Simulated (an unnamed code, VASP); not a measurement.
# Te2Mo in two plane-wave programs, part 2 of 3

Wanted: the spread between two codes on one cell, functional and k mesh. The cell is taken from a series of runs on this material, whose earlier steps may have relaxed, scaled, displaced or heated it; both programs get it as it stands.

VASP 6.6.1 and the unnamed code.

So far: The structure; VASP: zone-centre phonons, PBEsol, pair 1.

## Step 3: unnamed code: zone-centre phonons, PBEsol, pair 1

Level of this step: the unnamed code beside VASP: Kohn-Sham DFT, plane waves, PBEsol (unnamed code).

The unnamed code runs on its PAW soft_1 files.

The same cell, functional and mesh now go to the unnamed code, which takes its cutoff from its data sets.

input.yaml

```yaml
crystal:
  lattice:
    - [3.4909760873, 0.0, 0.0]
    - [-1.7454880436, 3.0535067154, 0.0]
    - [0.0, 0.0, 31.0]
  atoms:
    - { symbol: Mo, position: [0.3338610845, 0.667722169, 0.3225806452] }
    - { symbol: Te, position: [0.6664027911, 0.3328055821, 0.3805370261] }
    - { symbol: Te, position: [0.6664027911, 0.3328055821, 0.2646242643] }
  periodic: [true, true, false]
kpoints:
  mp_grid: { grid: [9, 9, 1] }
hamiltonian:
  xc: pbesol
  pseudopotentials: { kind: paw, paw: { folder: soft_1 }, xc_functional: pbe }
scf:
  occupations: { method: fixed }
output:
  eigenvalues: true
phonons:
  method: dfpt
```

Launch:

```
dft run input.yaml --threads 4 --pin off --max-ram 16384MiB --backend cpu --events-out ev --progress --plain --runs-dir out
```

Numbers of over 12 decimals in the logs are rounded to 6 here.

Log:

```text
Warning: crystal.symmetry: narrowed to the stabiliser of the run's FFT grids — unitary ops 4 → 2. A phonons.method: dfpt run fills in the rows of the dynamical matrix that it does not solve by its symmetry operations, which is exact only for operations that map its FFT grids onto themselves: filled in by any other, the frequencies could depend on the order in which like atoms are typed, or, by more than the grids' own error, on where the crystal sits among the grids' points. Excluded: 2 operations. The run can therefore solve more perturbations, solve them on more k-points, or both, and cost more. [rest of the remark cut]
Engine: dft, aarch64-unknown-linux-gnu
Pseudopotentials: kind: paw
Pseudopotential: Mo, paw, valence charge 14, recommended cutoff 420 eV (normal), soft_1/Mo.paw
Pseudopotential: Te, paw, valence charge 16, recommended cutoff 420 eV (normal), soft_1/Te.paw
Functional definition: PBEsol
  exchange = pbesol_x
  correlation = pbesol_c
Crystal: 3 atoms, lattice volume = 330.451 Å³
Basis set: ecut = 420 eV, 6413 PW (Γ), exchange–correlation on 48×48×432 points (8 copies of the dense FFT grid, shifted against one another)
Bands: 28, of which v1, the nominal top of the filled ones, is band 23 counted from 1 (22 counted from 0)
Symmetry: 4 space group operations
k-points: 25 of 81 (irreducible under 2 space group operations, time reversal used)
Non-local potential: Mo, projectors of the file, l = 0: 3, l = 1: 2, l = 2: 2, l = 3: 1
Non-local potential: Te, projectors of the file, l = 0: 2, l = 1: 2, l = 2: 2, l = 3: 1
PAW form: soft (Blöchl's): semilocal exchange-correlation on the pseudo side does not see the compensation charge
PAW frozen core: Mo, regenerated for the run's functional, and the local potential with it (the file was generated under x = pbe(κ = 0.804, μ = 0.219515), c = pbe(β = 0.066725))
PAW frozen core: Te, regenerated for the run's functional, and the local potential with it (the file was generated under x = pbe(κ = 0.804, μ = 0.219515), c = pbe(β = 0.066725))
PAW one-centre angular grid: Mo, 590 points (default); XC on 64 Gauss nodes
PAW one-centre angular grid: Te, 590 points (default); XC on 64 Gauss nodes
Initial density: superposition of atomic densities (neutral atoms: chi_scale 0, normalization atom)
Initial wavefunctions: pseudopotential atomic-orbital guess
Functional: x = pbesol(κ = 0.804, μ = 0.123457), c = pbesol(β = 0.046)
SCF iter   1: F=—  HF=-18702.226698 eV  |F-HF|=—  |Δ(HF+E_count)|=         —  Δρ=2.41e-2  dr2=2.60e0  ethr=3.10e-3  ⟨swp⟩=7.4  Hψ=3510  notcnv=0  defer=69
preconditioner: auto → Resta (q_TF=auto, 1.964 Å⁻¹)  ε∞=2.2  [insulator: Δε(μ)=1.192 eV  Ē_g=7.783 eV  n_scr=18 (ndim 8)  ℏωp=8.7 eV  f_vac=0.744  ε∞_Penn≈2.2  vacuum switching on, ρ_ref=4.4e-3 e/Å³]
SCF iter   2: F=—  HF=-18701.761806 eV  |F-HF|=—  |Δ(HF+E_count)|=   4.65e-1  Δρ=1.37e-2  dr2=2.28e0  ethr=3.10e-3  ⟨swp⟩=4.1  Hψ=1678  notcnv=0  defer=74
SCF iter   3: F=—  HF=-18701.566585 eV  |F-HF|=—  |Δ(HF+E_count)|=   1.95e-1  Δρ=9.97e-3  dr2=6.32e-1  ethr=3.10e-3  ⟨swp⟩=3.9  Hψ=1143  notcnv=0  defer=74
SCF iter   4: F=—  HF=-18701.497386 eV  |F-HF|=—  |Δ(HF+E_count)|=   6.92e-2  Δρ=4.99e-3  dr2=1.30e-1  ethr=1.37e-3  ⟨swp⟩=2.4  Hψ=1054  notcnv=0  defer=72
SCF iter   5: F=—  HF=-18701.481740 eV  |F-HF|=—  |Δ(HF+E_count)|=   1.56e-2  Δρ=6.27e-4  dr2=8.20e-4  ethr=2.84e-4  ⟨swp⟩=3.0  Hψ=1086  notcnv=0  defer=74
SCF iter   6: F=—  HF=-18701.482333 eV  |F-HF|=—  |Δ(HF+E_count)|=   5.94e-4  Δρ=2.72e-4  dr2=1.25e-4  ethr=1.78e-6  ⟨swp⟩=3.8  Hψ=1630  notcnv=0  defer=75
SCF iter   7: F=—  HF=-18701.482389 eV  |F-HF|=—  |Δ(HF+E_count)|=   5.61e-5  Δρ=1.45e-4  dr2=4.06e-5  ethr=2.72e-7  ⟨swp⟩=3.0  Hψ=1486  notcnv=0  defer=75
SCF iter   8: F=—  HF=-18701.482373 eV  |F-HF|=—  |Δ(HF+E_count)|=   1.63e-5  Δρ=5.06e-5  dr2=4.67e-6  ethr=8.83e-8  ⟨swp⟩=3.3  Hψ=1662  notcnv=0  defer=74
SCF iter   9: F=—  HF=-18701.482369 eV  |F-HF|=—  |Δ(HF+E_count)|=   4.33e-6  Δρ=1.57e-5  dr2=6.15e-7  ethr=1.01e-8  ⟨swp⟩=2.7  Hψ=1392  notcnv=0  defer=74
SCF iter  10: F=—  HF=-18701.482459 eV  |F-HF|=—  |Δ(HF+E_count)|=   8.97e-5  Δρ=2.29e-6  dr2=1.98e-8  ethr=1.34e-9  ⟨swp⟩=3.5  Hψ=1765  notcnv=0  defer=73
SCF iter  11: F=—  HF=-18701.482459 eV  |F-HF|=—  |Δ(HF+E_count)|=   3.10e-9  Δρ=7.32e-7  dr2=1.90e-9  ethr=4.31e-11  ⟨swp⟩=3.9  Hψ=1596  notcnv=0  defer=73
SCF iter  12: F=—  HF=-18701.482459 eV  |F-HF|=—  |Δ(HF+E_count)|=  3.64e-12  Δρ=1.04e-7  dr2=1.08e-10  ethr=4.13e-12  ⟨swp⟩=2.6  Hψ=1011  notcnv=0  defer=73
SCF iter  13: F=-18701.482459 eV  HF=-18701.482459 eV  |F-HF|=9.82e-11  |Δ(HF+E_count)|=  1.09e-11  Δρ=3.09e-8  dr2=6.11e-12  ethr=1.00e-12  ⟨swp⟩=28.0  Hψ=7368  notcnv=0
SCF 1 converged in 13 iterations: F = -18701.482459 eV  dr2 = 6.11e-12
  greatest PAW one-centre occupation: 0.998 electrons in one spin orbital (limit 2), on the Mo atom at site 0 (counted from 0), in its partial waves of l = 0
DFPT response loops at Γ: preconditioner auto → none (the input reference at scf.mixing.eps_inf says where Resta's filter doesn't serve); β = 0.50; Broyden in place of MSR1
SCF converged after 13 iterations
Free energy (F): -18701.482459 eV
Harris-Foulkes:  -18701.482459 eV  (|F-HF|=9.82e-11)
Internal energy: -18701.482459 eV  (E = F + TS)
E sigma→0 (E₀):  -18701.482459 eV
Fermi energy:    -4.946531 eV
--- Per-component energies (eV) ---
  E_band       = -1362.427806
  E_kinetic    = 769.072629
  E_local      = -110378.678231  (includes V_loc(G=0)·N_el)
  E_nonlocal   = 289.313966
  E_hartree    = 54668.771698
  E_xc         = -418.403782
  E_vxc        = -423.243349  (∫ρ·V_xc dr)
  E_paw        = -12343.488339  (= ΣΔE_a)
  E_vpaw       = -956.436059  (= ΣTr[D̂ρ^β])
  E_aug_tail   = 0.000223  (compensation charges beyond the density's cutoff)
  E_ewald      = 48710.970455
  E_core_change = 0.958922  (= ΣΔE_core)
  E_smearing   = -0.000000  (= −TS)
  E_closure    = -0.000000  (closes the sum)
  Σ components = -18701.482459   (vs F -18701.482459, Δ=0.00e0)
--- Band table (eV; the first three rows and the last of 25) ---
  k-point 0: bands = [... 19 lower, -6.5608, -5.8298, -5.7679, -5.4576, -1.7566 (-1.7566°), -1.6895 (-1.6895°), -1.4735 (-1.4735°), -1.3730, ... 1 higher]
  k-point 1: bands = [... 19 lower, -6.4164, -5.9851, -5.7149, -5.4774, -2.3715, -2.3706, -1.7355 (-1.7355°), -1.5513, ... 1 higher]
  k-point 2: bands = [... 19 lower, -6.4550, -6.0252, -5.9857, -5.6903, -3.3246, -2.7104, -2.4522, -1.3072, ... 1 higher]
  k-point 24: bands = [... 19 lower, -7.8032, -7.1858, -6.1186, -5.3712, -3.5722, -3.1081, -2.8224, -1.2802, ... 1 higher]
  ° read free of the cell's end (the report's vacuum.weakly_bound_levels)
--- Phonons (Γ-DFPT): 9 representative perturbations + reference, on 25 of 81 k-points (Σ response iterations 37) ---
  ASR residual: 1.074e-4 → 0.000e0 eV/Å²; symmetrization residual: 5.309e-5 eV/Å²
  The last average, over the group as it would stand without the narrowing to the FFT grids, took up to 1.594e-5 eV/Å² of the zone centre's force constants
  ASR residual per site (eV/Å²): 1.07e-4 5.82e-5 6.02e-5
  Γ frequencies (cm⁻¹): 0.00 0.00 0.00 117.84 118.08 173.22 237.03 238.09 294.58
  non-analytic LO–TO correction: not included (Born effective charges unavailable; polar crystals: no LO–TO splitting at Γ)
```

Run time: 72 s. Hardware: 4 threads of Arm Neoverse V1, shared host; peak memory 1.2 GiB.

The column dr2 measures how far the density is from self-consistency, as an energy; F and HF (Harris–Foulkes) agree once it is small.

## Step 4: Side by side

Known differences besides the potentials themselves: fixed occupations in the unnamed code, narrow Gaussian smearing in VASP; the unnamed code cuts the interaction across the vacuum, VASP repeats the sheet with a dipole correction (LDIPOL); the data sets hold 46 valence electrons in the unnamed code (on its PAW soft_1 files) and 26 in VASP; the cutoff is 420 eV in the unnamed code and 500 eV in VASP; the unnamed code makes its cores anew for this functional, VASP keeps those of its PBE data sets. Total energies have different zeros and are not compared.

The two programs side by side:

```csv
quantity,unnamed code,VASP,difference
frequency 1 of the sorted lists (cm⁻¹),0.0,-110.0,+110.0
```

That frequency is where the two lists differ most. Here are all the zone-centre modes by rising frequency (cm⁻¹; imaginary ones negative). Three are rigid translations and should lie at zero:

```csv
program,modes
unnamed code,"0.0, 0.0, 0.0, 117.8, 118.1, 173.2, 237.0, 238.1, 294.6"
VASP,"-110.0, -0.1, 0.0, 117.9, 118.1, 173.9, 237.2, 238.2, 387.6"
```

Not compared: the zone-centre modes one by one (VASP has an acoustic mode far from zero). Where the cell holds vacuum, a pressure given here is an average over it and none of the material.

## Step 5: unnamed code: zone-centre phonons, PBEsol, pair 2

Second derivatives magnify differences that forces hide, and they need a tight electronic threshold.

The cell is taken from a series of runs on this material, whose earlier steps may have relaxed, scaled, displaced or heated it; both programs get it as it stands.

input.yaml, the sections that differ from step 3:

```yaml
crystal:
  lattice:
    - [3.5258858482, 0.0, 0.0]
    - [-1.7629429241, 3.0535067154, 0.0]
    - [0.0, 0.0, 31.0]
  atoms:
    - { symbol: Mo, position: [0.3333333333, 0.6666666667, 0.3225806452] }
    - { symbol: Te, position: [0.6666666667, 0.3333333333, 0.3803244294] }
    - { symbol: Te, position: [0.6666666667, 0.3333333333, 0.2648368609] }
  periodic: [true, true, false]
# kpoints, hamiltonian, scf, output, phonons: as in step 3
```

Log:

```text
[...]
Crystal: 3 atoms, lattice volume = 333.756 Å³
Basis set: ecut = 420 eV, 6457 PW (Γ), exchange–correlation on 48×48×432 points (8 copies of the dense FFT grid, shifted against one another)
Bands: 28, of which v1, the nominal top of the filled ones, is band 23 counted from 1 (22 counted from 0)
Symmetry: 12 space group operations
[...]
k-point 24: bands = [... 19 lower, -7.7867, -7.2142, -6.1248, -5.3753, -3.5681, -3.2228, -2.8183, -1.3260, ... 1 higher]
  ° read free of the cell's end (the report's vacuum.weakly_bound_levels)
[...]
ASR residual: 1.451e-4 → 0.000e0 eV/Å²; symmetrization residual: 3.443e-5 eV/Å²
[...]
ASR residual per site (eV/Å²): 1.45e-4 1.07e-4 1.01e-4
  Γ frequencies (cm⁻¹): 0.00 0.00 0.00 117.72 117.72 173.15 236.81 236.81 293.85
[...]
[key lines of the parts left out:]
SCF converged after 11 iterations
Free energy (F): -18701.478241 eV
Fermi energy:    -4.968572 eV
```

The job ended after 52 s (4 threads of Arm Neoverse V1, shared host; peak memory 1.2 GiB).

## Step 6: VASP: zone-centre phonons, PBEsol, pair 2

The same cell, functional and mesh now go to VASP, with its own data sets.

INCAR

```
SYSTEM = Te2Mo
PREC = Accurate
ENCUT = 500
EDIFF = 1E-08
NELM = 120
ISMEAR = 0
SIGMA = 0.01
LREAL = .FALSE.
ALGO = Normal
GGA = PS
NBANDS = 19
LASPH = .TRUE.
LORBIT = 11
LWAVE = .FALSE.
LCHARG = .FALSE.
ISIF = 2
LDIPOL = .TRUE.
IDIPOL = 3
DIPOL = 0.5 0.5 0.323
LVHAR = .TRUE.
IBRION = 8
GGA_COMPAT = .FALSE.
EFERMI = MIDGAP
NELMDL = -8
KPAR = 2
```

POSCAR

```
Te2Mo
1.0
    3.5258858482      0.0000000000      0.0000000000
   -1.7629429241      3.0535067154      0.0000000000
    0.0000000000      0.0000000000     31.0000000000
Mo Te
1 2
Direct
    0.3333333333      0.6666666667      0.3225806452
    0.6666666667      0.3333333333      0.3803244294
    0.6666666667      0.3333333333      0.2648368609
```

KPOINTS

```
Automatic mesh
0
Gamma
9 9 1
0 0 0
```

The projector-augmented-wave data sets are Mo_sv and Te (PBE family, release 64).

Launch:

```
mpirun -np 2 vasp_std
```

Log:

```text
[banner, memory and clock lines left out]
running    2 mpi-ranks, on    1 nodes
[...]
[... a notice as in an earlier step ...]

 LDA part: xc-table for (Slater+PW92), standard interpolation
 POSCAR, INCAR and KPOINTS ok, starting setup
[...]
entering main loop
       N       E                     dE             d eps       ncg     rms          rms(c)
DAV:   1     0.130289153787E+03    0.13029E+03   -0.11772E+04   648   0.954E+02
DAV:   2    -0.977561258981E+01   -0.14006E+03   -0.13694E+03   656   0.190E+02
DAV:   3    -0.201555647435E+02   -0.10380E+02   -0.10297E+02   634   0.467E+01
DAV:   4    -0.203756237695E+02   -0.22006E+00   -0.21965E+00   662   0.712E+00
[...]
DAV:  29    -0.196072037174E+02   -0.12841E-07    0.30014E-09   316   0.353E-05    0.584E-05
DAV:  30    -0.196072037286E+02   -0.11203E-07    0.29804E-09   281   0.264E-05    0.988E-06
DAV:  31    -0.196072037301E+02   -0.14975E-08    0.30398E-09   285   0.124E-05
   1 F= -.19607204E+02 E0= -.19607204E+02  d E =0.000000E+00
[...]
RMM:  10    -0.373578456264E-01   -0.13853E-07    0.10747E-08  3030   0.614E-05    0.266E-05
RMM:  11    -0.373578323337E-01    0.13293E-07    0.52455E-09  2873   0.198E-05    0.866E-06
RMM:  12    -0.373578281925E-01    0.41412E-08    0.83195E-11  2902   0.884E-06    0.171E-06
 first order change of Fermi-energy   0.13968E-03
 force on displaced ion       2 direction 1 :  -6.851  -0.000   0.001
 Linear response progress:
  Degree of freedom:   4/  4
       N       E                     dE             d eps       ncg     rms          rms(c)
RMM:   1    -0.116717431729E+00   -0.11672E+00   -0.22060E-02  1175   0.164E+00
RMM:   2    -0.851139934213E-01    0.31603E-01   -0.13497E-02   778   0.549E-01    0.325E-01
RMM:   3    -0.802625619506E-01    0.48514E-02   -0.20729E-02   773   0.431E-01    0.225E-01
RMM:   4    -0.786350119880E-01    0.16275E-02   -0.11766E-03   704   0.158E-01    0.111E-01
[...]
RMM:  24    -0.790175330090E-01   -0.58788E-07   -0.65744E-09   658   0.580E-06    0.127E-06
RMM:  25    -0.790175529863E-01   -0.19977E-07    0.83190E-10   471   0.461E-06    0.360E-07
RMM:  26    -0.790175608236E-01   -0.78372E-08    0.24265E-09   500   0.460E-06    0.408E-07
 first order change of Fermi-energy   0.12341E+01
 force on displaced ion       2 direction 3 :   0.000  -0.000  -7.059
 Linear response finished
```

Hardware: 2 MPI ranks of Intel Xeon 6975P-C (Granite Rapids), shared host.

From OUTCAR (step 6):

```text
  Total       -0.6698246     -0.6698246      0.1012360      0.0000000      0.0000000      0.0000000
  in kB       -3.2154582     -3.2154582      0.4859780      0.0000000      0.0000000      0.0000000
  external PRESSURE =      -1.9816461 kB  Pullay stress =       0.0000000 kB

 POSITION                                       TOTAL-FORCE (eV/Angst)
 -----------------------------------------------------------------------------------
     -0.00000      2.03567     10.00000         0.000000     -0.000000     -0.000000
      1.76294      1.01784     11.79006        -0.000000      0.000000      0.030561
      1.76294      1.01784      8.20994        -0.000000      0.000000     -0.030561
 -----------------------------------------------------------------------------------
    total drift:                                0.000000     -0.000000      0.000023

[... 2 further parts left out ...]
```

## Step 7: Side by side

What differs besides the data sets and the points named for the pairs above, as far as they apply: the data sets hold 46 valence electrons in the unnamed code (on its PAW soft_1 files) and 26 in VASP. Total energies have different zeros and are not compared.

Both answers:

```csv
quantity,unnamed code,VASP,difference
frequency 1 of the sorted lists (cm⁻¹),0.0,-109.3,+109.3
```

That frequency is where the two lists differ most. Here are all the zone-centre modes by rising frequency (cm⁻¹; imaginary ones negative). Three are rigid translations and should lie at zero:

```csv
program,modes
unnamed code,"0.0, 0.0, 0.0, 117.7, 117.7, 173.2, 236.8, 236.8, 293.9"
VASP,"-109.3, -0.1, -0.1, 117.8, 117.8, 173.8, 237.0, 237.0, 386.2"
```

Not compared: the zone-centre modes one by one (VASP has an acoustic mode far from zero). Where the cell holds vacuum, a pressure given here is an average over it and none of the material.

## A fault in the set-up: the dipole correction in a response run

The input of VASP's phonon run in step 6 combines linear response (IBRION = 8) with the dipole correction (LDIPOL). VASP doesn't warn of that, but in this version the combination can spoil the modes that move atoms along the normal. The modes show it: a free slab can be moved in any direction at no cost, so three of them must be zero, yet only two lie within 10 cm⁻¹ of zero.

The rerun leaves the dipole correction out. Changes to INCAR:

```diff
-LDIPOL = .TRUE.
-IDIPOL = 3
-DIPOL = 0.5 0.5 0.323
-LVHAR = .TRUE.
-KPAR = 2
+KPAR = 4
```

KPAR shares the k points among the ranks. The runs side by side:

| run | LDIPOL |
| --- | --- |
| first run | on |
| rerun | off |
| finite displacements | on |

The modes in cm⁻¹, with imaginary ones negative and each column sorted, so that a row need not be the same vibration throughout:

| no. | first run | rerun | finite displacements | unnamed code, unchanged |
| --- | --- | --- | --- | --- |
| 1 | -109.3 | -0.1 | 0.0 | 0.0 |
| 2 | -0.1 | -0.1 | 0.0 | 0.0 |
| 3 | -0.1 | 0.0 | 0.0 | 0.0 |
| 4 | 117.8 | 117.8 | 117.7 | 117.7 |
| 5 | 117.8 | 117.8 | 117.7 | 117.7 |
| 6 | 173.8 | 173.9 | 173.9 | 173.2 |
| 7 | 237.0 | 237.0 | 236.9 | 236.8 |
| 8 | 237.0 | 237.0 | 236.9 | 236.8 |
| 9 | 386.2 | 294.7 | 294.9 | 293.9 |

Finite displacements (IBRION = 6) are an independent check, and do work with the dipole correction. Row by row, the rerun and that check differ by at most 0.2 cm⁻¹. The first run was on 2 MPI ranks of Intel Xeon 6975P-C (Granite Rapids), shared host. The new runs used another build of VASP 6.6.1, on 4 MPI ranks of AMD EPYC (Zen 3) in a virtual machine, shared host.

Other runs of this study shared this setting, and were rerun too (modes are numbered from the lowest):

| run | quantity | first | rerun |
| --- | --- | --- | --- |
| PBEsol phonon run, first cell vector 3.491 Å | mode 1 (cm⁻¹) | -110.0 | -0.1 |
|  | mode 9 (cm⁻¹) | 387.6 | 295.5 |

Row by row, the first run and the rerun differ most at no. 1 (-109.3 against -0.1 cm⁻¹) and no. 9 (386.2 against 294.7 cm⁻¹). Row by row, the rerun and the unnamed code differ by at most 0.9 cm⁻¹. These values supersede the first ones. Other numbers and conclusions above still rest on the first settings, and may be off too.

(Part 2 of 3 ends here.)

[Lines on the potential files, build, host, timing and source positions are cut from VASP's logs without a mark.]

[Logs are printed without paths, hosts, clocks, repeated set-up lines and the standing remarks that a program may print on its own settings, such as how far it seeks lower states.]

[Hosts, paths, dates, database ids (printed as entryN), source tags and the programs' standing remarks are cut or masked in the printed files.]

[VASP runs that did not converge can be left out without a line of their own.]
